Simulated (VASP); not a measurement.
# Mg2ZnO3 (P-3m1) in VASP: notebook

The runs below take Mg2ZnO3 through single point, with PBEsol+D4+U.

Everything below comes from runs of VASP 6.6.1. Logs are shortened: lines on timing, memory, paths and dates and some standing lists are left out, and cuts for length are marked.

## Step 1: The cell of the first run

It takes space group P-3m1 (No. 164, trigonal). The conventional cell has a = 3.033 Å, b = 3.033 Å, c = 7.403 Å, α = 90.00°, β = 90.00°, γ = 120.00°. Mg (site symmetry 3m) has 6 O at 2.12 to 2.14 Å within 2.8 Å. Zn (site symmetry -3m) has 6 O at 2.17 Å within 2.9 Å. Within 2.8 Å of O (site symmetry 3m) lie 3 Mg at 2.12 Å and 3 Zn at 2.17 Å. O (site symmetry -3m) has 6 Mg at 2.14 Å within 2.8 Å.

## Step 2: Single point, PBEsol+D4+U

File INCAR:

```
PREC = Accurate
ENCUT = 520
EDIFF = 1E-6
ISMEAR = 0
SIGMA = 0.01
LREAL = F
LASPH = T
NELM = 150
ALGO = Normal
ISIF = 2
LWAVE = F
LCHARG = F
LDAU = T
LDAUTYPE = 2
LDAUL = -1 2 -1
LDAUU = 0 8 0
LDAUJ = 0 0 0
LDAUPRINT = 1
GGA = PS
IVDW = 13
NBANDS = 26
```

File KPOINTS:

```
regular mesh
0
Gamma
  7 7 3
```

File POSCAR:

```
Mg2ZnO3
1.0
    3.0329985900      0.0000000000      0.0000000000
   -1.5164993000      2.6266538300      0.0000000000
    0.0000000000      0.0000000000      7.4033160000
Mg Zn O
2 1 3
Direct
    0.3333333291      0.6666666692      0.6657999996
    0.6666666709      0.3333333308      0.3342000004
    0.0000000000      0.0000000000      0.0000000000
    0.3333333291      0.6666666692      0.1726189994
    0.6666666709      0.3333333308      0.8273810006
    0.0000000000      0.0000000000      0.5000000000
```

Potentials or basis: VASP PAW PBE potentials, release 64 (Mg, Zn, O).

Run with:

```console
> cat potpaw_PBE.64/Mg/POTCAR potpaw_PBE.64/Zn/POTCAR potpaw_PBE.64/O/POTCAR > POTCAR
> mpirun -np 1 vasp_std > vasp.out
```

OUTCAR:

```text
PREC = Accurate
   ENCUT = 520
   EDIFF = 1E-6
   ISMEAR = 0
   LREAL = F
   LASPH = T
   NELM = 150
   ISIF = 2
   GGA = PS
   IVDW = 13

 ion  position               nearest neighbor table
   1  0.333  0.667  0.666-   5 2.12   5 2.12   5 2.12   6 2.14   6 2.14   6 2.14   2 3.02   2 3.02
                             2 3.02   3 3.03   3 3.03   3 3.03
   2  0.667  0.333  0.334-   4 2.12   4 2.12   4 2.12   6 2.14   6 2.14   6 2.14   1 3.02   1 3.02
                             1 3.02   3 3.03   3 3.03   3 3.03
   3  0.000  0.000  0.000-   4 2.17   5 2.17   4 2.17   5 2.17   5 2.17   4 2.17   1 3.03   2 3.03
                             1 3.03   2 3.03   1 3.03   2 3.03
   4  0.333  0.667  0.173-   2 2.12   2 2.12   2 2.12   3 2.17   3 2.17   3 2.17
   5  0.667  0.333  0.827-   1 2.12   1 2.12   1 2.12   3 2.17   3 2.17   3 2.17
   6  0.000  0.000  0.500-   1 2.14   2 2.14   1 2.14   2 2.14   2 2.14   1 2.14

  LATTYP: Found a hexagonal cell.
 ALAT       =     3.0329985900
 C/A-ratio  =     2.4409229943

  Lattice vectors:

 A1 = (   3.0329985900,   0.0000000000,   0.0000000000)
 A2 = (  -1.5164993000,   2.6266538300,   0.0000000000)
 A3 = (   0.0000000000,   0.0000000000,   7.4033160000)

Analysis of symmetry for initial positions (statically):
=====================================================================
 Subroutine PRICEL returns:
 Original cell was already a primitive cell.

 Routine SETGRP: Setting up the symmetry group for a
 hexagonal supercell.

 Subroutine GETGRP returns: Found 12 space group operations
 (whereof 12 operations were pure point group operations)
 out of a pool of 24 trial point group operations.

The static configuration has the point symmetry D_3d.

Analysis of symmetry for dynamics (positions and initial velocities):
=====================================================================
 Subroutine PRICEL returns:
 Original cell was already a primitive cell.

 Routine SETGRP: Setting up the symmetry group for a
 hexagonal supercell.

 Subroutine GETGRP returns: Found 12 space group operations
 (whereof 12 operations were pure point group operations)
 out of a pool of 24 trial point group operations.

The dynamic configuration has the point symmetry D_3d.

 Subroutine INISYM returns: Found 12 space group operations
 (whereof 12 operations are pure point group operations),
 and found     1 'primitive' translations

----------------------------------------------------------------------------------------

                                     Primitive cell

  volume of cell :      58.9795

  direct lattice vectors                    reciprocal lattice vectors
     3.032998590  0.000000000  0.000000000     0.329706714  0.190356261  0.000000000
    -1.516499300  2.626653830  0.000000000     0.000000000  0.380712520  0.000000000
     0.000000000  0.000000000  7.403316000     0.000000000  0.000000000  0.135074607

  length of vectors
     3.032998590  3.032998594  7.403316000     0.380712521  0.380712520  0.135074607

  position of ions in fractional coordinates (direct lattice)
     0.333333329  0.666666669  0.665800000
     0.666666671  0.333333331  0.334200000
     0.000000000  0.000000000  0.000000000
     0.333333329  0.666666669  0.172618999
     0.666666671  0.333333331  0.827381001
     0.000000000  0.000000000  0.500000000

  ion indices of the primitive-cell ions
   primitive index   ion index
                 1           1
                 2           2
                 3           3
[... 59 lines left out ...]
   NGXF,Y,Z  is equivalent  to a cutoff of  26.31, 26.31, 25.15 a.u.
 SYSTEM =  unknown system
   PREC   = accura    normal or accurate (medium, high low for compatibility)
   ISTART =      0    job   : 0-new  1-cont  2-samecut
   ICHARG =      2    charge: 1-file 2-atom 10-const
   ISPIN  =      1    spin polarized calculation?
   LNONCOLLINEAR =      F non collinear calculations
   LSORBIT =      F    spin-orbit coupling
   LASPH  =      T    aspherical Exc in radial PAW
   ENCUT  =  520.0 eV  38.22 Ry    6.18 a.u.   5.64  5.64 13.77*2*pi/ulx,y,z
   NELM   =    150;   NELMIN=  2; NELMDL= -5     # of ELM steps
   EDIFF  = 0.1E-05   stopping-criterion for ELM
   LREAL  =      F    real-space projection
   EDIFFG = 0.1E-04   stopping-criterion for IOM
   NSW    =      0    number of steps for IOM
   IBRION =     -1    ionic relax: 0-MD 1-quasi-New 2-CG
   NFREE  =      0    steps in history (QN), initial steepest desc. (CG)
   ISIF   =      2    stress and relaxation
   ISYM   =      2    0-nonsym 1-usesym 2-fastsym
   POTIM  = 0.5000    time-step for ionic-motion
   TEBEG  =    0.0;   TEEND  =   0.0 temperature during run
   PSTRESS=    0.0 pullay stress
   NELECT =      34.0000    total number of electrons
   NUPDOWN=      -1.0000    fix difference up-down
   EMIN   =  10.00;   EMAX   =-10.00  energy-range for DOS
   EFERMI =   0.00;   METHOD = LEGACY
   ISMEAR =     0;   SIGMA  =   0.01  broadening in eV -4-tet -1-fermi 0-gaus
   EFERMI_NEDOS =   21; number of points for ismear=-14 and -15
   IALGO  =     38    algorithm
   IMIX   =      4    mixing-type and parameters
     AMIX     =   0.40;   BMIX     =  1.00
     AMIX_MAG =   1.60;   BMIX_MAG =  1.00
  volume/ion in A,a.u.               =       9.83        66.34
  Fermi-wavevector in a.u.,A,eV,Ry     =   1.362492  2.574737 25.257651  1.856385
  Thomas-Fermi vector in A             =   2.488977
   LORBIT       =      0    0 simple, 1 ext, 2 COOP (PROOUT), +10 PAW based schemes
 LDA+U is selected, type is set to LDAUTYPE =  2
   angular momentum for each species LDAUL =    -1    2   -1
   U (eV)           for each species LDAUU =   0.0  8.0  0.0
   J (eV)           for each species LDAUJ =   0.0  0.0  0.0
   GGA     = PS    functional components
   LHFCALC =     F    Hartree Fock is set to
   AEXX    =    0.0000 exact exchange contribution
   IVDW    =    13    specifies the selected vdW correction
   LEPSILON=     F    determine dielectric tensor
   LRPA    =     F    only Hartree local field effects (RPA)
 non-spin polarized calculation
 Gauss-broadening in eV      SIGMA  =   0.01
  energy-cutoff  :      520.00
  volume of cell :       58.98
 maximum number of plane-waves:      1606
 NGX is ok and might be reduce to    24
   NGX = 11   NGY = 11   NGZ = 27

atom =   3  type =  2  l = 2

 onsite density matrix

spin component  1

  1.0044 -0.0000  0.0000 -0.0168 -0.0000
 -0.0000  1.0179 -0.0000 -0.0000 -0.0168
  0.0000 -0.0000  0.9933 -0.0000  0.0000
 -0.0168 -0.0000 -0.0000  1.0179  0.0000
 -0.0000 -0.0168  0.0000  0.0000  1.0044

spin component  2

  1.0044 -0.0000  0.0000 -0.0168 -0.0000
 -0.0000  1.0179 -0.0000 -0.0000 -0.0168
  0.0000 -0.0000  0.9933 -0.0000  0.0000
 -0.0168 -0.0000 -0.0000  1.0179  0.0000
 -0.0000 -0.0168  0.0000  0.0000  1.0044

 occupancies and eigenvectors

  o =  0.9930  v =  0.6604  0.3382 -0.0000  0.4475  0.4992  0.0000  0.0000  0.0000  0.0000  0.0000      0.0000  0.0000  0.0000  0.0000  0.0000  0.0000  0.0000  0.0000  0.0000  0.0000
  o =  0.9930  v =  0.0000  0.0000  0.0000  0.0000  0.0000  0.6604  0.3382 -0.0000  0.4475  0.4992      0.0000  0.0000  0.0000  0.0000  0.0000  0.0000  0.0000  0.0000  0.0000  0.0000
  o =  0.9930  v =  0.4992 -0.4475 -0.0000  0.3382 -0.6604  0.0000  0.0000  0.0000  0.0000  0.0000      0.0000  0.0000  0.0000  0.0000  0.0000  0.0000  0.0000  0.0000  0.0000  0.0000
  o =  0.9930  v =  0.0000  0.0000  0.0000  0.0000  0.0000  0.4992 -0.4475 -0.0000  0.3382 -0.6604      0.0000  0.0000  0.0000  0.0000  0.0000  0.0000  0.0000  0.0000  0.0000  0.0000
  o =  0.9933  v =  0.0000  0.0000  1.0000  0.0000  0.0000  0.0000  0.0000  0.0000  0.0000  0.0000      0.0000  0.0000  0.0000  0.0000  0.0000  0.0000  0.0000  0.0000  0.0000  0.0000
  o =  0.9933  v =  0.0000  0.0000  0.0000  0.0000  0.0000  0.0000  0.0000  1.0000  0.0000  0.0000      0.0000  0.0000  0.0000  0.0000  0.0000  0.0000  0.0000  0.0000  0.0000  0.0000
  o =  1.0293  v =  0.0000  0.0000  0.0000  0.0000  0.0000 -0.4475  0.4992 -0.0000  0.6604 -0.3382      0.0000  0.0000  0.0000  0.0000  0.0000  0.0000  0.0000  0.0000  0.0000  0.0000
  o =  1.0293  v = -0.4475  0.4992 -0.0000  0.6604 -0.3382  0.0000  0.0000  0.0000  0.0000  0.0000      0.0000  0.0000  0.0000  0.0000  0.0000  0.0000  0.0000  0.0000  0.0000  0.0000
  o =  1.0293  v =  0.0000  0.0000  0.0000  0.0000  0.0000  0.3382  0.6604  0.0000 -0.4992 -0.4475      0.0000  0.0000  0.0000  0.0000  0.0000  0.0000  0.0000  0.0000  0.0000  0.0000
  o =  1.0293  v =  0.3382  0.6604  0.0000 -0.4992 -0.4475  0.0000  0.0000  0.0000  0.0000  0.0000      0.0000  0.0000  0.0000  0.0000  0.0000  0.0000  0.0000  0.0000  0.0000  0.0000

 number of electron      34.0000020 magnetization

 Free energy of the ion-electron system (eV)
  ---------------------------------------------------
  ext. energy  EPLUGINS =         0.00000000
  ---------------------------------------------------
  free energy    TOTEN  =       -34.48456122 eV

  energy without entropy =      -34.48456122  energy(sigma->0) =      -34.48456122

 E-fermi :   2.3233     XC(G=0): -11.5437

 val. band max:        2.2685378974   @ k =   0.0000   0.0000   0.3333
 cond. band min:       5.4762178776   @ k =   0.0000   0.0000   0.0000
 fundamental gap:      3.2076799803
 Fermi energy:         2.3233180731

 k-point     1 :       0.0000    0.0000    0.0000
  band No.  band energies     occupation
      1     -14.8814      2.00000
      2     -14.0573      2.00000
      3     -13.8712      2.00000
      4      -5.4691      2.00000
      5      -5.4691      2.00000
      6      -5.3679      2.00000
[... 569 lines left out ...]
     25      14.3808      0.00000
     26      14.8500      0.00000

------------------------ aborting loop because EDIFF is reached ----------------------------------------

  DFT-D4 for vdW energy calculation

  Edisp (eV):   -0.66245

  FORCE on cell =-STRESS in cart. coord.  units (eV):
  Direction    XX          YY          ZZ          XY          YZ          ZX
  --------------------------------------------------------------------------------------
  -------------------------------------------------------------------------------------
  Total      -4.88199    -4.88199    -4.93696     0.00000     0.00000    -0.00000
  in kB    -132.61901  -132.61901  -134.11239     0.00000     0.00000    -0.00000
  external pressure =     -133.12 kB  Pullay stress =        0.00 kB

 VOLUME and BASIS-vectors are now :
 -----------------------------------------------------------------------------
  energy-cutoff  :      520.00
  volume of cell :       58.98
      direct lattice vectors                 reciprocal lattice vectors
     3.032998590  0.000000000  0.000000000     0.329706714  0.190356261  0.000000000
    -1.516499300  2.626653830  0.000000000     0.000000000  0.380712520  0.000000000
     0.000000000  0.000000000  7.403316000     0.000000000  0.000000000  0.135074607

 POSITION                                       TOTAL-FORCE (eV/Angst)
 -----------------------------------------------------------------------------------
     -0.00000      1.75110      4.92913        -0.000000     -0.000000      0.069484
      1.51650      0.87555      2.47419        -0.000000      0.000000     -0.069484
      0.00000      0.00000      0.00000        -0.000000      0.000000      0.000000
     -0.00000      1.75110      1.27795        -0.000000     -0.000000     -0.790536
      1.51650      0.87555      6.12536         0.000000      0.000000      0.790536
      0.00000      0.00000      3.70166        -0.000000      0.000000      0.000000
 -----------------------------------------------------------------------------------
    total drift:                                0.000000      0.000000      0.000000

  FREE ENERGIE OF THE ION-ELECTRON SYSTEM (eV)
  ---------------------------------------------------
  free  energy   TOTEN  =       -35.1470159843 eV

  energy  without entropy=      -35.1470159843  energy(sigma->0) =      -35.14701598
```

It took 25 s on 1 thread of Intel Xeon Platinum 8488C (Sapphire Rapids), shared host; peak memory 0.19 GiB.

What came out:

- Free energy: -35.1470 eV
- Pressure: -13.3 GPa
- Largest force: 0.791 eV/Å
- Band gap on the k mesh: 3.21 eV, indirect (least direct gap 3.32 eV)
- Dispersion energy per atom: -0.110 eV

Forces in eV/Å, atoms in the order of the input:
```
Mg   0.000  0.000  0.069
Mg   0.000  0.000 -0.069
Zn   0.000  0.000  0.000
O    0.000  0.000 -0.791
O    0.000  0.000  0.791
O    0.000  0.000  0.000
```

Eigenvalues of the final occupation matrices:
```tsv
site	spin	trace	eigenvalues
site 3 d	1	5.04	0.99 0.99 0.99 1.03 1.03
site 3 d	2	5.04	0.99 0.99 0.99 1.03 1.03
```

Caveat: the PAW data sets were made with another functional, which shifts forces and pressure a little. A k mesh can miss the band edges.

## Step 3: Single point, PBEsol+D4+U

File INCAR:

```
SYSTEM = Mg2ZnO3
PREC = Accurate
ENCUT = 600
EDIFF = 1E-6
ISMEAR = 0
SIGMA = 0.01
LREAL = .False.
LASPH = .True.
NELM = 200
ALGO = Normal
ISIF = 2
LWAVE = .False.
LCHARG = .False.
LDAU = .True.
LDAUTYPE = 2
LDAUL = -1 2 -1
LDAUU = 0 4 0
LDAUJ = 0 0 0
LDAUPRINT = 1
GGA = PS
IVDW = 13
NBANDS = 34
GGA_COMPAT = .False.
```

File KPOINTS:

```
regular mesh
0
Gamma
  7 7 3
  0 0 0
```

POSCAR is that of step 2.

Potentials or basis: VASP PAW PBE potentials, release 64 (Mg_sv, Zn, O).

Run with:

```console
> cat potpaw_PBE.64/Mg_sv/POTCAR potpaw_PBE.64/Zn/POTCAR potpaw_PBE.64/O/POTCAR > POTCAR
> mpirun -np 1 vasp_std > vasp.out
```

OUTCAR:

```text
SYSTEM = Mg2ZnO3
   PREC = Accurate
   ENCUT = 600
   EDIFF = 1E-6
   ISMEAR = 0
   LREAL = .False.
   LASPH = .True.
   NELM = 200
   ISIF = 2
   GGA = PS
   IVDW = 13

 ion  position               nearest neighbor table
   1  0.333  0.667  0.666-   5 2.12   5 2.12   5 2.12
   2  0.667  0.333  0.334-   4 2.12   4 2.12   4 2.12
   3  0.000  0.000  0.000-   4 2.17   5 2.17   4 2.17   5 2.17   5 2.17   4 2.17
   4  0.333  0.667  0.173-   2 2.12   2 2.12   2 2.12   3 2.17   3 2.17   3 2.17
   5  0.667  0.333  0.827-   1 2.12   1 2.12   1 2.12   3 2.17   3 2.17   3 2.17
   6  0.000  0.000  0.500-

  LATTYP: Found a hexagonal cell.
 ALAT       =     3.0329985900
[... 978 lines left out ...]
  -------------------------------------------------------------------------------------
  Total      -3.66585    -3.66585    -3.70552     0.00000     0.00000    -0.00000
  in kB     -99.58267   -99.58267  -100.66033     0.00000     0.00000    -0.00000
  external pressure =      -99.94 kB  Pullay stress =        0.00 kB

 VOLUME and BASIS-vectors are now :
 -----------------------------------------------------------------------------
  energy-cutoff  :      600.00
  volume of cell :       58.98
      direct lattice vectors                 reciprocal lattice vectors
     3.032998590  0.000000000  0.000000000     0.329706714  0.190356261  0.000000000
    -1.516499300  2.626653830  0.000000000     0.000000000  0.380712520  0.000000000
     0.000000000  0.000000000  7.403316000     0.000000000  0.000000000  0.135074607

 POSITION                                       TOTAL-FORCE (eV/Angst)
 -----------------------------------------------------------------------------------
     -0.00000      1.75110      4.92913        -0.000000      0.000000      0.036651
      1.51650      0.87555      2.47419        -0.000000      0.000000     -0.036651
      0.00000      0.00000      0.00000         0.000000      0.000000     -0.000000
     -0.00000      1.75110      1.27795         0.000000     -0.000000     -0.450555
      1.51650      0.87555      6.12536        -0.000000      0.000000      0.450555
      0.00000      0.00000      3.70166         0.000000      0.000000     -0.000000
 -----------------------------------------------------------------------------------
    total drift:                                0.000000      0.000000      0.000000

  FREE ENERGIE OF THE ION-ELECTRON SYSTEM (eV)
  ---------------------------------------------------
  free  energy   TOTEN  =       -35.0505215827 eV

  energy  without entropy=      -35.0505215827  energy(sigma->0) =      -35.05052158
```

stdout:

```text
POSCAR found type information on POSCAR MgZnO
 POSCAR found :  3 types and       6 ions
 scaLAPACK will be used
 -----------------------------------------------------------------------------
|                                                                             |
|                                                                             |
|     You enforced a specific xc type in the INCAR file but a different [...] |
|     I HOPE YOU KNOW WHAT YOU ARE DOING!                                     |
|                                                                             |
 -----------------------------------------------------------------------------

 LDA part: xc-table for (Slater+PW92), standard interpolation
 POSCAR, INCAR and KPOINTS ok, starting setup
 FFT: planning ... GRIDC
 FFT: planning ... GRID_SOFT
 FFT: planning ... GRID
 WAVECAR not read
 entering main loop
```

Run time: 32 s. Hardware: 1 thread of AMD EPYC 9R45 (Zen 5), shared host; peak memory 0.17 GiB.

Results:

```yaml
Free_energy: -35.0505 eV
Pressure: -10.0 GPa
Largest_force: 0.451 eV/Å
Band_gap_on_the_k_mesh: 3.05 eV, indirect (least direct gap 3.15 eV)
Dispersion_energy_per_atom: -0.110 eV
```

Forces in eV/Å, atoms in the order of the input:
```
Mg   0.000  0.000  0.037
Mg   0.000  0.000 -0.037
Zn   0.000  0.000  0.000
O    0.000  0.000 -0.451
O    0.000  0.000  0.451
O    0.000  0.000  0.000
```

Eigenvalues of the final occupation matrices:
| site | spin | trace | eigenvalues |
| --- | --- | --- | --- |
| site 3 d | 1 | 5.00 | 0.99 0.99 0.99 1.02 1.02 |
| site 3 d | 2 | 5.00 | 0.99 0.99 0.99 1.02 1.02 |

Caveat: the cutoff is under 1.25 times the usual one of these potentials, so pressure, stress and relaxed cells hold a basis-set (Pulay) error; the PAW data sets were made with another functional, which shifts forces and pressure a little. A k mesh can miss the band edges.

[end of part 1 of 2]

In VASP's log, the TOTEN of an electronic step leaves out the dispersion correction, which the final TOTEN includes.

Follow-up:

A setting needs another look in one of the VASP runs behind these results (Mg2ZnO3, PBEsol+U+D4, 7×7×3 mesh, Mg_sv). ENCUT = 600 eV leaves little margin over the default cutoff (ENMAX) of the Mg_sv potential. An incomplete basis shows most in the stress, where it acts as a false pressure (Pulay stress), and so also in a relaxed cell. The usual choice for stresses is about 1.3 times the largest ENMAX.

So the calculation was run again with this line in the INCAR, and nothing else changed:

```
ENCUT = 650
```

|  | first run | second run |
| --- | --- | --- |
| pressure (GPa) | -9.99 | -10.24 |
| gap on the k mesh (eV) | 3.05 | 3.05 |
| largest force on an atom (eV/Å) | 0.451 | 0.448 |

With the change the pressure falls by 0.25 GPa. As far as this setting goes, the second run's values are the better ones. The other settings and the input cell are as before, and weren't tested.

Both runs used VASP 6.6.1, the later one in a build with local bug fixes that don't change this comparison. The second took 40 s on one core of an Intel Xeon 6975P-C, on a shared host.
